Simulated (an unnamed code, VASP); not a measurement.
# Cross-check of Zn (0001) between VASP and the unnamed code, part 2 of 2

Aim: how closely do two programs agree when they are given the same cell, functional and k mesh? The cell is taken from a series of runs on this material, whose earlier steps may have relaxed, scaled, displaced or heated it; both programs get it as it stands. Other levels of theory on this material are compared in a session of their own.

VASP 6.6.1 and the unnamed code.

So far: Starting point; the unnamed code: single point, r2SCAN; VASP: single point, r2SCAN.

### Step 3. VASP: single point, r2SCAN (continued)

Level of this step: r2SCAN; plane waves and PAW (Zn) (VASP).

Numbers of over 12 decimals in the logs are rounded to 6 here.

OUTCAR, selected parts (step 3):

```text
ion  position               nearest neighbor table
   1  0.000  0.000  0.274-   2 2.91   2 2.91   2 2.91
   2  0.667  0.667  0.350-   3 2.91   3 2.91   3 2.91   1 2.91   1 2.91   1 2.91
   3  0.000  0.000  0.425-   2 2.91   2 2.91   2 2.91   4 2.91   4 2.91   4 2.91
   4  0.667  0.667  0.500-   3 2.91   5 2.91   3 2.91   5 2.91   3 2.91   5 2.91
   5  0.000  0.000  0.575-   6 2.91   6 2.91   6 2.91   4 2.91   4 2.91   4 2.91
   6  0.667  0.667  0.650-   5 2.91   5 2.91   5 2.91   7 2.91   7 2.91   7 2.91
   7  0.000  0.000  0.726-   6 2.91   6 2.91   6 2.91

  LATTYP: Found a hexagonal cell.
 ALAT       =     2.6600000000
 C/A-ratio  =    12.3349172931

 Subroutine GETGRP returns: Found 12 space group operations
 (whereof 12 operations were pure point group operations)

The static configuration has the point symmetry D_3h.

 Found     37 irreducible k-points:

   k-points           NKPTS =     37   k-points in BZ     NKDIM =     37   number of bands    NBANDS=     52

   dimension x,y,z NGX =    18 NGY =   18 NGZ =  224
   dimension x,y,z NGXF=    36 NGYF=   36 NGZF=  448

   ENCUT  =  440.0 eV  32.34 Ry    5.69 a.u.   4.55  4.55 56.12*2*pi/ulx,y,z

   NELECT =      84.0000    total number of electrons

 k-points in reciprocal lattice and weights: Automatic mesh
   0.00000000  0.00000000  0.00000000       0.003
   0.05555556 -0.00000000  0.00000000       0.019
   0.11111111 -0.00000000  0.00000000       0.019
   0.16666667  0.00000000  0.00000000       0.019
   0.22222222  0.00000000  0.00000000       0.019
   0.27777778  0.00000000  0.00000000       0.019
   0.33333333  0.00000000  0.00000000       0.019
   0.38888889  0.00000000  0.00000000       0.019
   0.44444444  0.00000000  0.00000000       0.019
[...]
-0.38888889  0.27777778  0.00000000       0.037
  -0.33333333  0.33333333  0.00000000       0.006

 dipolmoment           0.000000      0.000000     -0.000000 electrons x Angstroem

 average (electrostatic) potential at core
       1 -45.6080       2 -45.8252       3 -45.9050       4 -45.8879       5 -45.9050
       6 -45.8252       7 -45.6080

 E-fermi :  -0.4377

 k-point     1 :       0.0000    0.0000    0.0000
  band No.  band energies     occupation
    ...
     40      -7.4145      2.00000
     41      -6.2469      2.00000
     42      -4.6715      2.00000
     43      -3.3983      2.00000
     44      -1.3341      1.99974
     45       0.6583      0.00003
     46       2.5184      0.00000
     47       3.6761      0.00000
     48       3.8967      0.00000
     49       4.7968      0.00000
    ...

 k-point     2 :       0.0556   -0.0000    0.0000
  band No.  band energies     occupation
    ...
     40      -7.2847      2.00000
     41      -6.1460      2.00000
     42      -4.5961      2.00000
     43      -3.2687      2.00000
     44      -1.2367      1.99932
     45       0.7505      0.00001
     46       2.6068      0.00000
     47       3.7645      0.00000
     48       3.9850      0.00000
     49       4.8863      0.00000
    ...

 k-point     3 :       0.1111   -0.0000    0.0000
  band No.  band energies     occupation
    ...
     40      -7.0095      2.00000
     41      -5.8701      2.00000
     42      -4.3729      2.00000
     43      -2.8920      2.00000
     44      -0.9443      1.98747
     45       1.0265      0.00000
     46       2.8715      0.00000
     47       4.0292      0.00000
     48       4.2494      0.00000
     49       5.1542      0.00000
    ...

  Total       -4.5021604     -4.5021604     -1.2397751     -0.0000000      0.0000000      0.0000000
  in kB      -35.8773009    -35.8773009     -9.8796537     -0.0000000      0.0000000      0.0000000
  external PRESSURE =     -27.2114185 kB  Pullay stress =       0.0000000 kB

  energy-cutoff  :      440.00
  volume of cell :      201.05
      direct lattice vectors                 reciprocal lattice vectors
     2.660000000  0.000000000  0.000000000     0.375939850 -0.217048973  0.000000000
     1.330000000  2.303627574  0.000000000     0.000000000  0.434097947  0.000000000
     0.000000000  0.000000000 32.810880000     0.000000000  0.000000000  0.030477695

 POSITION                                       TOTAL-FORCE (eV/Angst)
 -----------------------------------------------------------------------------------
      0.00000      0.00000      9.00000        -0.000000     -0.000000      0.011607
      2.66000      1.53575     11.46848        -0.000000      0.000000      0.019468
      0.00000      0.00000     13.93696         0.000000      0.000000     -0.008792
      2.66000      1.53575     16.40544         0.000000      0.000000      0.000000
      0.00000      0.00000     18.87392         0.000000      0.000000      0.008792
      2.66000      1.53575     21.34240        -0.000000      0.000000     -0.019468
      0.00000      0.00000     23.81088        -0.000000     -0.000000     -0.011607
 -----------------------------------------------------------------------------------
    total drift:                               -0.000000     -0.000000     -0.000000

  FREE ENERGIE OF THE ION-ELECTRON SYSTEM (eV)
  ---------------------------------------------------
  free  energy   TOTEN  =       -61.9289115197 eV

  energy  without entropy=      -61.8906059147  energy(sigma->0) =      -61.90975872

 vacuum level on the upper side and lower side of the slab         3.790         3.790

 total charge
# of ion       s       p       d       tot
------------------------------------------
    1        0.591   0.421   9.724  10.736
    2        0.587   0.463   9.729  10.779
    3        0.583   0.463   9.730  10.776
    4        0.583   0.463   9.731  10.777
    5        0.583   0.463   9.730  10.776
    6        0.587   0.463   9.729  10.779
    7        0.591   0.421   9.724  10.736
--------------------------------------------------
tot          4.105   3.159  68.096  75.359

[... 3 further parts left out ...]
```

### Step 4. Comparison

Known differences besides the potentials themselves: VASP keeps PBE cores, the unnamed code makes them for the functional; the cutoff is 500 eV in the unnamed code and 440 eV in VASP. Total energies have different zeros and are not compared.

The two programs side by side:

| quantity | unnamed code | VASP | difference |
| --- | --- | --- | --- |
| work function, lower of the two faces (eV) | 4.23 | 4.23 | 0.00 |
| work function, higher of the two faces (eV) | 4.23 | 4.23 | 0.00 |

Where the cell holds vacuum, a pressure given here is an average over it and none of the material.

### Step 5. Outcome

```yaml
difference_in_work_function_lower_of_the_two_faces_single_point_r2scan: -0.0013 eV
```

The difference in work function, lower of the two faces is -0.0013 eV (single point, r2SCAN). VASP runs on this material, other cells and data sets included, that failed, at least at their first try: single point, r2SCAN (not converged). 4 further pairs of this series are not shown here. Such differences can come from data sets, numerical settings and the points named under the comparisons, not from the functional's error against experiment.

What the underlying runs cost (SCF, r2SCAN, Zn, 7 atoms, k-mesh 18×18×1), on shared hosts:

| program | cutoff | hardware | wall time |
| --- | --- | --- | --- |
| VASP | 440 eV | 2 MPI ranks of Intel Xeon Platinum 8488C (Sapphire Rapids) | not given |
| unnamed code | 500 eV | 4 threads of Arm Neoverse N1 | 96 s |

[Lines on the potential files, build, host, timing and source positions are cut from VASP's logs without a mark.]

[Logs are printed without paths, hosts, clocks, repeated set-up lines and the standing remarks that a program may print on its own settings, such as how far it seeks lower states.]

[Hosts, paths, dates, database ids (printed as entryN), source tags and the programs' standing remarks are cut or masked in the printed files.]

[VASP runs that did not converge can be left out without a line of their own.]
